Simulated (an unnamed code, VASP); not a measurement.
## Cs2AgBiF6 in two plane-wave programs

Wanted: the spread between two codes on one cell, functional and k mesh. The cell is taken from a series of runs on this material, whose earlier steps may have relaxed, scaled, displaced or heated it; both programs get it as it stands.

Program: the unnamed code. Level of theory: plane waves, with VASP 6.6.1 beside it; G0W0 gap at PBE. Results are calculated unless marked as measured.

In doubt: one-shot GW on d or f shells is unsure (step 3), so the values of those runs are not to be relied on.

## 1. Starting point

The structure is cubic, space group Fm-3m (No. 225). The conventional cell has a = 9.068 Å, b = 9.068 Å, c = 9.068 Å, α = 90.00°, β = 90.00°, γ = 90.00°. Cs has 12 F at 3.21 Å nearest. Ag has 6 F at 2.31 Å nearest. Nearest to Bi lie 6 F at 2.22 Å. Nearest to F lie 1 Bi at 2.22 Å and 1 Ag at 2.31 Å and 4 Cs at 3.21 Å. Farther neighbours and most contacts between anions are not listed.

## 2. VASP: G0W0 gap, PBE

Quasiparticle shifts depend on high empty states and on the cores, so they are the hardest test of two PAW sets.

Lines of VASP's logs that name or quote its potential files are left out.

The run reads the wave functions of an earlier VASP run, which isn't shown here.

Contents of INCAR:

```
SYSTEM = Cs2AgBiF6
PREC = Accurate
ENCUT = 520
ISMEAR = 0
SIGMA = 0.01
LREAL = .FALSE.
GGA = PE
NBANDS = 816
LASPH = .TRUE.
ALGO = EVGW0
NELMGW = 1
ENCUTGW = 140
NOMEGA = 64
PRECFOCK = Fast
NBANDSGW = 56
LWAVE = .FALSE.
LCHARG = .FALSE.
```

Contents of POSCAR:

```
Cs2AgBiF6
1.0
    0.0000000000      4.5338473883      4.5338473883
    4.5338473883      0.0000000000      4.5338473883
    4.5338473883      4.5338473883      0.0000000000
Cs Ag Bi F
2 1 1 6
Direct
    0.7500000000      0.7500000000      0.7500000000
    0.2500000000      0.2500000000      0.2500000000
    0.5000000000      0.5000000000      0.5000000000
    0.0000000000      0.0000000000      0.0000000000
    0.7546679824      0.2453320176      0.2453320176
    0.2453320176      0.2453320176      0.7546679824
    0.2453320176      0.7546679824      0.7546679824
    0.2453320176      0.7546679824      0.2453320176
    0.7546679824      0.2453320176      0.7546679824
    0.7546679824      0.7546679824      0.2453320176
```

Contents of KPOINTS:

```
Automatic mesh
0
Gamma
2 2 2
0 0 0
```

PAW data sets: Cs_sv_GW, Ag_sv_GW, Bi_d_GW and F_GW (PBE family, release 64).

On the command line:

```sh
export OMP_NUM_THREADS=3
mpirun -np 1 vasp_std
```

Numbers of over 12 decimals in the logs are rounded to 6 here.

The log of the run:

```text
[banner, memory and clock lines left out]
running    1 mpi-ranks, on    1 nodes
 distrk:  each k-point on    1 cores,    1 groups
 distr:  one band on    1 cores,    1 groups
 Offloading initialized ...    1 GPUs detected
 POSCAR found type information on POSCAR CsAgBiF
 POSCAR found :  4 types and      10 ions
|                                                                             |
|           W    W    AA    RRRRR   N    N  II  N    N   GGGG   !!!           |
|           W    W   A  A   R    R  NN   N  II  NN   N  G    G  !!!           |
|           W    W  A    A  R    R  N N  N  II  N N  N  G       !!!           |
|           W WW W  AAAAAA  RRRRR   N  N N  II  N  N N  G  GGG   !            |
|           WW  WW  A    A  R   R   N   NN  II  N   NN  G    G                |
|           W    W  A    A  R    R  N    N  II  N    N   GGGG   !!!           |
|                                                                             |
|     The default for ENCUTGWSOFT is different in this version of VASP.       |
|     please manually set ENCUTGWSOFT =140 in the INCAR file.                 |
|                                                                             |

 LDA part: xc-table for (Slater+PW92), standard interpolation
 found WAVECAR, reading the header
 POSCAR, INCAR and KPOINTS ok, starting setup
 FFT: planning ... GRIDC
 FFT: planning ... GRID_SOFT
 FFT: planning ... GRID
 reading WAVECAR
 the WAVECAR file was read successfully
 initial charge from wavefunction

 The Fermi energy was updated, please check that it is located mid-gap
 values below the HOMO (VB) or above the LUMO (CB) will cause erroneous energies
 E-fermi :   4.6591

 calculate exact exchange contribution
 the WAVEDER file was read successfully
|                                                                             |
|           W    W    AA    RRRRR   N    N  II  N    N   GGGG   !!!           |
|           W    W   A  A   R    R  NN   N  II  NN   N  G    G  !!!           |
|           W    W  A    A  R    R  N N  N  II  N N  N  G       !!!           |
|           W WW W  AAAAAA  RRRRR   N  N N  II  N  N N  G  GGG   !            |
|           WW  WW  A    A  R   R   N   NN  II  N   NN  G    G                |
|           W    W  A    A  R    R  N    N  II  N    N   GGGG   !!!           |
|                                                                             |
|     Automatic setting of frequency mesh for GW failed. Frequency mesh       |
|     properly not suitable for determining QP energies. Consider             |
|     increasing number of kpoints.                                           |
|                                                                             |

energies w=
    0.000    0.000    1.642    0.000    3.281    0.000    4.912    0.000
    6.534    0.000    8.143    0.000    9.736    0.000   11.313    0.000
   12.870    0.000   14.408    0.000   15.925    0.000   17.422    0.000
   18.899    0.000   20.357    0.000   21.797    0.000   23.219    0.000
   24.627    0.000   26.021    0.000   27.403    0.000   28.777    0.000
   30.144    0.000   31.506    0.000   32.867    0.000   34.229    0.000
   35.596    0.000   36.970    0.000   38.355    0.000   39.754    0.000
   41.171    0.000   42.610    0.000   44.075    0.000   45.572    0.000
   47.105    0.000   48.679    0.000   50.302    0.000   51.979    0.000
   53.718    0.000   55.528    0.000   57.418    0.000   59.399    0.000
   61.484    0.000   63.686    0.000   66.021    0.000   68.510    0.000
   71.173    0.000   74.036    0.000   77.131    0.000   80.495    0.000
   84.171    0.000   88.214    0.000   92.689    0.000   97.680    0.000
  103.289    0.000  109.647    0.000  116.925    0.000  125.345    0.000
  135.206    0.000  146.919    0.000  161.061    0.000  178.473    0.000
  200.429    0.000  228.954    0.000  267.470    0.000  322.262    0.000
 responsefunction array rank=     725
 LDA part: xc-table for (Slater+PW92), standard interpolation

 allocating  64 responsefunctions rank=   725
 shmem allocating  64 responsefunctions rank=   725
 response function shared by NCSHMEM nodes    1
 Doing            64  frequencies on each core in blocks of            64
NQ=   1    0.0000    0.0000    0.0000,
|.........|.........|.........|.........|.........|.........|.........|.........
 performed        864000 updates of chi_q(r,r)
 total number of BLAS operations       3633.12 Gflops
NQ=   2    0.5000    0.0000    0.0000,
|.........|.........|.........|.........|.........|.........|.........|.........
 performed       2184000 updates of chi_q(r,r)
 total number of BLAS operations       8811.28 Gflops
NQ=   3    0.5000    0.5000    0.0000,
|.........|.........|.........|.........|.........|.........|.........|.........
 performed       3413000 updates of chi_q(r,r)
 total number of BLAS operations      13521.65 Gflops
 resolving degeneracies of screened two electron integrals

 calculate QP shifts <psi_nk| G(iteration)W_0 |psi_nk>: iteration 1
 entering main loop
```

From OUTCAR (step 2):

```text
ion  position               nearest neighbor table
   1  0.750  0.750  0.750-
   2  0.250  0.250  0.250-
   3  0.500  0.500  0.500-
   4  0.000  0.000  0.000-   5 2.22   6 2.22   7 2.22   8 2.22   9 2.22  10 2.22
   5  0.755  0.245  0.245-   4 2.22
   6  0.245  0.245  0.755-   4 2.22
   7  0.245  0.755  0.755-   4 2.22
   8  0.245  0.755  0.245-   4 2.22
   9  0.755  0.245  0.755-   4 2.22
  10  0.755  0.755  0.245-   4 2.22

  LATTYP: Found a face centered cubic cell.
 ALAT       =     9.0676947766

 Subroutine GETGRP returns: Found 48 space group operations
 (whereof 48 operations were pure point group operations)

The static configuration has the point symmetry O_h .

 Found      3 irreducible k-points:

   k-points           NKPTS =      3   k-points in BZ     NKDIM =      8   number of bands    NBANDS=    816

   dimension x,y,z NGX =    48 NGY =   48 NGZ =   48
   dimension x,y,z NGXF=    96 NGYF=   96 NGZF=   96

   ENCUT  =  520.0 eV  38.22 Ry    6.18 a.u.  11.92 11.92 11.92*2*pi/ulx,y,z

   NELECT =      96.0000    total number of electrons

  energy-cutoff  :      520.00
  volume of cell :      186.39
      direct lattice vectors                 reciprocal lattice vectors
     0.000000000  4.533847388  4.533847388    -0.110281612  0.110281612  0.110281612
     4.533847388  0.000000000  4.533847388     0.110281612 -0.110281612  0.110281612
     4.533847388  4.533847388  0.000000000     0.110281612  0.110281612 -0.110281612

 k-points in reciprocal lattice and weights: Automatic mesh
   0.00000000  0.00000000  0.00000000       0.125
   0.50000000  0.00000000  0.00000000       0.500
   0.50000000  0.50000000  0.00000000       0.375

 E-fermi :   4.6591

 QP shifts <psi_nk| G(iteration)W_0 |psi_nk>: iteration 1
 for sc-GW calculations column KS-energies equals QP-energies in previous step
 and V_xc(KS)=  KS-energies - (<T + V_ion + V_H > + <T+V_H+V_ion>^1  + <V_x>^1)
 k-point   1 :       0.0000    0.0000    0.0000
  band No.  KS-energies  QP-energies   sigma(KS)   V_xc(KS)     V^pw_x(r,r')   Z            occupation Imag(sigma)
    ...
     45       1.6867      -0.4441     -26.3096     -23.6646     -30.4443       0.8056       2.0000       0.7276
     46       1.6867      -0.4441     -26.3096     -23.6646     -30.4443       0.8056       2.0000       0.7276
     47       2.7792       0.9048     -27.4157     -25.0768     -31.6809       0.8014       2.0000       0.6832
     48       2.7792       0.9048     -27.4157     -25.0768     -31.6809       0.8014       2.0000       0.6832
     49       6.3475       7.4644     -10.4197     -11.7217      -7.4045       0.8579       0.0000      -0.3656
     50       6.3475       7.4644     -10.4197     -11.7217      -7.4045       0.8579       0.0000      -0.3656
     51       6.3475       7.4644     -10.4197     -11.7217      -7.4045       0.8579       0.0000      -0.3656
     52       7.2199       8.3124     -10.7176     -11.9933      -7.4746       0.8564       0.0000      -0.3939
    ...

 k-point   2 :       0.5000    0.0000    0.0000
  band No.  KS-energies  QP-energies   sigma(KS)   V_xc(KS)     V^pw_x(r,r')   Z            occupation Imag(sigma)
    ...
     45       1.7123      -0.4036     -26.3697     -23.7387     -30.5184       0.8042       2.0000       0.7262
     46       1.7123      -0.4036     -26.3697     -23.7387     -30.5184       0.8042       2.0000       0.7262
     47       2.4147       0.4517     -26.5588     -24.1292     -30.6534       0.8079       2.0000       0.7077
     48       2.4147       0.4517     -26.5588     -24.1292     -30.6534       0.8079       2.0000       0.7077
     49       5.9246       7.0277     -10.9850     -12.2738      -7.7019       0.8559       0.0000      -0.3727
     50       7.3865       8.7332     -13.0100     -14.6017     -10.3198       0.8462       0.0000      -0.3760
     51       7.3865       8.7332     -13.0100     -14.6017     -10.3198       0.8462       0.0000      -0.3760
     52       9.0735      10.7065     -12.8382     -14.7779      -9.5500       0.8419       0.0000      -0.4917
    ...

 k-point   3 :       0.5000    0.5000    0.0000
  band No.  KS-energies  QP-energies   sigma(KS)   V_xc(KS)     V^pw_x(r,r')   Z            occupation Imag(sigma)
    ...
     45       1.7677      -0.3272     -26.5804     -23.9685     -30.7821       0.8020       2.0000       0.7239
     46       1.7677      -0.3272     -26.5804     -23.9685     -30.7821       0.8020       2.0000       0.7239
     47       2.7847       0.9087     -27.4504     -25.1089     -31.7226       0.8012       2.0000       0.6837
     48       3.3937       1.8600     -26.8169     -24.9039     -30.5873       0.8017       2.0000       0.5703
     49       6.8904       8.1475     -12.0267     -13.5053      -9.2676       0.8502       0.0000      -0.3675
     50       7.3568       8.7418     -12.5278     -14.1602      -9.5876       0.8485       0.0000      -0.3984
     51       7.3568       8.7418     -12.5278     -14.1602      -9.5876       0.8485       0.0000      -0.3984
     52       7.6307       8.9200     -11.4929     -13.0115      -7.9991       0.8490       0.0000      -0.4372
    ...
```

## Rerun on a finer frequency grid

Before these numbers are used, one warning in the log of VASP's run of step 2 needs an answer:

```text
 -----------------------------------------------------------------------------
|                                                                             |
|           W    W    AA    RRRRR   N    N  II  N    N   GGGG   !!!           |
|           W    W   A  A   R    R  NN   N  II  NN   N  G    G  !!!           |
|           W    W  A    A  R    R  N N  N  II  N N  N  G       !!!           |
|           W WW W  AAAAAA  RRRRR   N  N N  II  N  N N  G  GGG   !            |
|           WW  WW  A    A  R   R   N   NN  II  N   NN  G    G                |
|           W    W  A    A  R    R  N    N  II  N    N   GGGG   !!!           |
|                                                                             |
|     Automatic setting of frequency mesh for GW failed. Frequency mesh       |
|     properly not suitable for determining QP energies. Consider             |
|     increasing number of kpoints.                                           |
|                                                                             |
 -----------------------------------------------------------------------------
```

NOMEGA = 64 has to cover frequencies up to 322 eV, and near 10 eV its points are 1.58 eV apart. Its first step, 1.64 eV, is too large beside a starting gap of 2.53 eV. The warning suggests more k points, but the grid itself can be refined on the same mesh. Unless CSHIFT is set, fewer frequencies also mean a wider broadening of the response, and a wide broadening shifts the quasiparticle levels.

The cure is more frequencies, with the end of the grid's dense part (OMEGAMAX) set by hand. CSHIFT is fixed as well, or the broadening would change with every grid. After a fresh ground state and empty bands, the GW step runs with these changes:

```diff
-NOMEGA = 64
+NOMEGA = 384
+MAXMEM = 1400
+OMEGAMAX = 30
+CSHIFT = 0.2
```

MAXMEM only caps each rank's memory. Started by `mpirun -np 24 vasp_std`, it gives these band edges in OUTCAR:

```text
 k-point   3 :       0.5000    0.5000    0.0000
  band No.  KS-energies  QP-energies   sigma(KS)   V_xc(KS)     V^pw_x(r,r')   Z            occupation Imag(sigma)
    ...
     48       3.3937       2.2225     -26.4468     -24.9038     -30.5874       0.7590       2.0000       0.0456
    ...
 k-point   2 :       0.5000    0.0000    0.0000
  band No.  KS-energies  QP-energies   sigma(KS)   V_xc(KS)     V^pw_x(r,r')   Z            occupation Imag(sigma)
    ...
     49       5.9246       6.7588     -11.2542     -12.2737      -7.7019       0.8182       0.0000      -0.0339
```

The series that tests it:

| run | NOMEGA | OMEGAMAX (eV) | CSHIFT (eV) | spacing near 10 eV (eV) | grid warning | gap (eV) |
| --- | --- | --- | --- | --- | --- | --- |
| first run | 64 | default | default | 1.58 | yes | 5.168 |
| the same again | 64 | default | default | 1.58 | yes | 5.168 |
| test | 192 | 30 | 0.4 | 0.30 | no | 4.544 |
| test | 192 | 30 | 0.2 | 0.30 | no | 4.533 |
| rerun | 384 | 30 | 0.2 | 0.15 | no | 4.536 |

Doubling the grid from 192 to 384 points moves the gap by 3 meV, and the warning is gone. Halving the broadening from 0.4 to 0.2 eV moves it by 11 meV. That leaves about 0.02 eV of doubt from the frequency integration. The first run was on 1 × NVIDIA H100 80GB HBM3 (shared with other runs) with 1 MPI rank × 3 threads of AMD EPYC 7R13 (Zen 3), shared host. The new runs used another build of VASP 6.6.1, on 24 MPI ranks of AMD EPYC (Zen 4) in a virtual machine, shared host.

The quasiparticle gap on this mesh is 4.54 eV, not 5.17 eV: the first grid put it 0.63 eV (14 %) too high. The smallest direct gap goes from 6.29 to 5.65 eV. Any other number that rests on VASP's first quasiparticle levels is still that of the coarse grid. The reruns keep the bands, response cutoff and k mesh of the first, so they say nothing about convergence in those.

(Continued in part 2 of 2.)

[Lines on the potential files, build, host, timing and source positions are cut from VASP's logs without a mark.]

[Logs are printed without paths, hosts, clocks, repeated set-up lines and the standing remarks that a program may print on its own settings, such as how far it seeks lower states.]

[Hosts, paths, dates, database ids (printed as entryN), source tags and the programs' standing remarks are cut or masked in the printed files.]
